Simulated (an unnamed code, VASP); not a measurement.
# SiTe2 in two plane-wave programs

Aim: how closely do two programs agree when they are given the same cell, functional and k mesh? The cell is taken from a series of runs on this material, whose earlier steps may have relaxed, scaled, displaced or heated it; both programs get it as it stands.

Main program and level: unnamed code; plane waves, with VASP 6.6.1 beside it; PBE.

**1. Starting point**

The cell holds 3 atoms: 1 Si and 2 Te. Its edges and angles: a = 3.650 Å, b = 3.596 Å, c = 31.000 Å, α = 90.0°, β = 90.0°, γ = 120.5°. Vacuum lies along c.

**2. The unnamed code: zone-centre phonons, PBE**

The unnamed code runs on its PAW soft_1 files.

Second derivatives magnify differences that forces hide, and they need a tight electronic threshold.

Contents of input.yaml:

```yaml
crystal:
  lattice:
    - [3.6496020648, 0.0, 0.0]
    - [-1.8248010324, 3.0986746096, 0.0]
    - [0.0, 0.0, 31.0]
  atoms:
    - { symbol: Si, position: [0.3311794687, 0.6623589373, 0.3225806452] }
    - { symbol: Te, position: [0.667743599, 0.335487198, 0.383649581] }
    - { symbol: Te, position: [0.667743599, 0.335487198, 0.2615117094] }
  periodic: [true, true, false]
kpoints:
  mp_grid: { grid: [15, 15, 1] }
hamiltonian:
  xc: pbe
  pseudopotentials: { kind: paw, paw: { folder: soft_1 } }
scf:
  occupations: { method: methfessel_paxton, width: 0.2 }
output:
  eigenvalues: true
phonons:
  method: dfpt
```

Started as:

```
$ dft run input.yaml --threads 4 --pin off --max-ram 16384MiB --backend cpu --events-out ev --progress --plain --runs-dir out
```

Numbers of over 12 decimals in the logs are rounded to 6 here.

What it wrote:

```text
Warning: crystal.symmetry: narrowed to the stabiliser of the run's FFT grids — unitary ops 4 → 2. A phonons.method: dfpt run fills in the rows of the dynamical matrix that it does not solve by its symmetry operations, which is exact only for operations that map its FFT grids onto themselves: filled in by any other, the frequencies could depend on the order in which like atoms are typed, or, by more than the grids' own error, on where the crystal sits among the grids' points. Excluded: 2 operations. The run can therefore solve more perturbations, solve them on more k-points, or both, and cost more. [rest of the remark cut]
Engine: dft, aarch64-unknown-linux-gnu
Pseudopotentials: kind: paw
Pseudopotential: Si, paw, valence charge 4, recommended cutoff 420 eV (normal), soft_1/Si.paw
Pseudopotential: Te, paw, valence charge 16, recommended cutoff 420 eV (normal), soft_1/Te.paw
Functional definition: PBE
  parameter kappa = 0.804
  parameter beta = 0.066725
  exchange = pbe_x(kappa = kappa, mu = beta*pi^2/3)
  correlation = pbe_c(beta = beta)
Crystal: 3 atoms, lattice volume = 350.577 Å³
Basis set: ecut = 420 eV, 6735 PW (Γ), exchange–correlation on 50×50×432 points (8 copies of the dense FFT grid, shifted against one another)
Bands: 22, of which v1, the nominal top of the filled ones, is band 18 counted from 1 (17 counted from 0)
Symmetry: 4 space group operations
k-points: 64 of 225 (irreducible under 2 space group operations, time reversal used)
Non-local potential: Si, projectors of the file, l = 0: 2, l = 1: 2, l = 2: 1
Non-local potential: Te, projectors of the file, l = 0: 2, l = 1: 2, l = 2: 2, l = 3: 1
PAW form: soft (Blöchl's): semilocal exchange-correlation on the pseudo side does not see the compensation charge
PAW one-centre angular grid: Si, 110 points (default); XC on 64 Gauss nodes
PAW one-centre angular grid: Te, 590 points (default); XC on 64 Gauss nodes
Initial density: superposition of atomic densities (neutral atoms: chi_scale 0, normalization atom)
Initial wavefunctions: pseudopotential atomic-orbital guess
Functional: x = pbe(κ = 0.804, μ = 0.219515), c = pbe(β = 0.066725)
iter 1 solved again at ethr=1.47e-3 eV; its pass at ethr=3.10e-3 eV (dr2=5.31e-1 eV) is discarded
SCF iter   1: F=—  HF=-14595.116432 eV  |F-HF|=—  |Δ(HF+E_count)|=         —  Δρ=8.36e-3  dr2=5.50e-1  ethr=1.47e-3  ⟨swp⟩=1.4  Hψ=13121  notcnv=0
preconditioner: auto → LDOS  [metal: Δε(μ)=0.029 eV  Ē_g=7.898 eV  σ=0.200 eV  W_gap=0.12  n_scr=18 (ndim 8)  ℏωp=7.9 eV  f_vac=0.732  D(μ)=1.52/eV (n_scr^D=8)  β→1.0]
SCF iter   2: F=—  HF=-14595.058643 eV  |F-HF|=—  |Δ(HF+E_count)|=   5.78e-2  S|Δr|=    0.00e0  Δρ=3.20e-3  dr2=1.89e-1  ethr=1.47e-3  ⟨swp⟩=4.1  Hψ=3237  notcnv=0  defer=2
SCF iter   3: F=—  HF=-14595.031726 eV  |F-HF|=—  |Δ(HF+E_count)|=   2.69e-2  S|Δr|=    0.00e0  Δρ=1.27e-3  dr2=1.52e-2  ethr=5.26e-4  ⟨swp⟩=3.6  Hψ=3475  notcnv=0  defer=7
SCF iter   4: F=—  HF=-14595.028851 eV  |F-HF|=—  |Δ(HF+E_count)|=   2.87e-3  S|Δr|=    0.00e0  Δρ=1.71e-4  dr2=1.94e-4  ethr=4.22e-5  ⟨swp⟩=3.8  Hψ=3189  notcnv=0  defer=7
SCF iter   5: F=—  HF=-14595.028900 eV  |F-HF|=—  |Δ(HF+E_count)|=   4.86e-5  S|Δr|=    0.00e0  Δρ=4.02e-5  dr2=5.91e-6  ethr=5.39e-7  ⟨swp⟩=3.5  Hψ=2971  notcnv=0  defer=7
SCF iter   6: F=—  HF=-14595.028907 eV  |F-HF|=—  |Δ(HF+E_count)|=   7.29e-6  S|Δr|=    0.00e0  Δρ=5.99e-6  dr2=1.48e-7  ethr=1.64e-8  ⟨swp⟩=4.0  Hψ=3412  notcnv=0  defer=7
SCF iter   7: F=—  HF=-14595.028954 eV  |F-HF|=—  |Δ(HF+E_count)|=   4.66e-5  S|Δr|=    0.00e0  Δρ=1.35e-6  dr2=6.03e-9  ethr=4.12e-10  ⟨swp⟩=3.1  Hψ=3008  notcnv=0  defer=7
SCF iter   8: F=—  HF=-14595.028954 eV  |F-HF|=—  |Δ(HF+E_count)|=   2.34e-8  S|Δr|=    0.00e0  Δρ=3.46e-7  dr2=3.10e-10  ethr=1.67e-11  ⟨swp⟩=3.1  Hψ=3121  notcnv=0  defer=7
SCF iter   9: F=—  HF=-14595.028954 eV  |F-HF|=—  |Δ(HF+E_count)|=   1.90e-9  S|Δr|=    0.00e0  Δρ=9.34e-8  dr2=2.73e-11  ethr=1.00e-12  ⟨swp⟩=3.2  Hψ=3176  notcnv=0  defer=7
SCF iter  10: F=-14595.028954 eV  HF=-14595.028954 eV  |F-HF|=1.04e-10  |Δ(HF+E_count)|=  6.53e-10  S|Δr|=    0.00e0  Δρ=3.64e-8  dr2=5.15e-12  ethr=1.00e-12  ⟨swp⟩=15.8  Hψ=11587  notcnv=0
SCF 1 converged in 10 iterations: F = -14595.028954 eV  dr2 = 5.15e-12
  greatest PAW one-centre occupation: 0.998 electrons in one spin orbital (limit 2), on the Te atom at site 2 (counted from 0), in its partial waves of l = 2
DFPT response loops at Γ: preconditioner auto → none (partly filled bands, converged f_vac=0.736); β = 0.50; Broyden in place of MSR1
SCF converged after 10 iterations
Stability not checked: this state was not tested for a lower state beside it, because cold or Methfessel-Paxton smearing, or corrected tetrahedra, fill the levels in a way that the test cannot read (fill_not_monotonic; see scf.lower_state_search)
Free energy (F): -14595.028954 eV
Harris-Foulkes:  -14595.028954 eV  (|F-HF|=1.04e-10)
Internal energy: -14595.031264 eV  (E = F + TS)
E sigma→0 (E₀):  -14595.029531 eV
Entropy (-TS):   0.002310 eV (0.770 meV/atom)
Fermi energy:    -4.942947 eV
Step filling:    the computed levels leave a gap of 0.0103 eV = 0.1 smearing widths at the electron count; against every level under it full and every level over it empty, smearing changes F+E_penalty+E_count by +0.197 meV and its σ→0 estimate by -0.380 meV
--- Per-component energies (eV) ---
  E_band       = -992.479888
  E_kinetic    = 382.218520
  E_local      = -61514.302152  (includes V_loc(G=0)·N_el)
  E_nonlocal   = 152.311073
  E_hartree    = 30513.257302
  E_xc         = -300.597085
  E_vxc        = -250.383919  (∫ρ·V_xc dr)
  E_paw        = -9850.959158  (= ΣΔE_a)
  E_vpaw       = -788.838195  (= ΣTr[D̂ρ^β])
  E_aug_tail   = 0.000216  (compensation charges beyond the density's cutoff)
  E_ewald      = 26023.040020
  E_smearing   = 0.002310  (= −TS)
  E_closure    = -0.000000  (closes the sum)
  Σ components = -14595.028954   (vs F -14595.028954, Δ=0.00e0)
--- Band table (eV; the first three rows and the last of 64) ---
  k-point 0: bands = [... 14 lower, -4.6150, -4.3996, -3.7257, -3.4190, -3.2505, -1.5231 (-1.5231°), -1.4212, -0.8912]
  k-point 1: bands = [... 14 lower, -5.1376, -4.7796, -3.7554, -3.5308, -3.3883, -1.6323 (-1.6323°), -1.3724, -0.7425]
  k-point 2: bands = [... 14 lower, -6.3091, -5.1656, -4.8181, -3.8191, -3.2795, -2.0035, -1.0696, -0.5133]
  k-point 63: bands = [... 14 lower, -8.8093, -8.3011, -6.6911, -5.8190, -4.7569, -2.6778, -0.7999, -0.6220]
  ° read free of the cell's end (the report's vacuum.weakly_bound_levels)
--- Phonons (Γ-DFPT): 9 representative perturbations + reference, on 64 of 225 k-points (Σ response iterations 33) ---
  ASR residual: 4.806e-5 → 0.000e0 eV/Å²; symmetrization residual: 9.039e-6 eV/Å²
  The last average, over the group as it would stand without the narrowing to the FFT grids, took up to 5.130e-6 eV/Å² of the zone centre's force constants
  ASR residual per site (eV/Å²): 2.80e-5 4.79e-5 4.81e-5
  Γ frequencies (cm⁻¹): 0.00 0.00 0.00 47.26 47.79 115.89 139.29 146.77 154.16
  non-analytic LO–TO correction: not included (Born effective charges unavailable; polar crystals: no LO–TO splitting at Γ)
```

Wall time 1.9 min (4 threads of Arm Neoverse V2, shared host); peak memory 1.8 GiB.

[end of part 1 of 2]

[Lines on the potential files, build, host, timing and source positions are cut from VASP's logs without a mark.]

[Logs are printed without paths, hosts, clocks, repeated set-up lines and the standing remarks that a program may print on its own settings, such as how far it seeks lower states.]

[Hosts, paths, dates, database ids (printed as entryN), source tags and the programs' standing remarks are cut or masked in the printed files.]

[VASP runs that did not converge can be left out without a line of their own.]
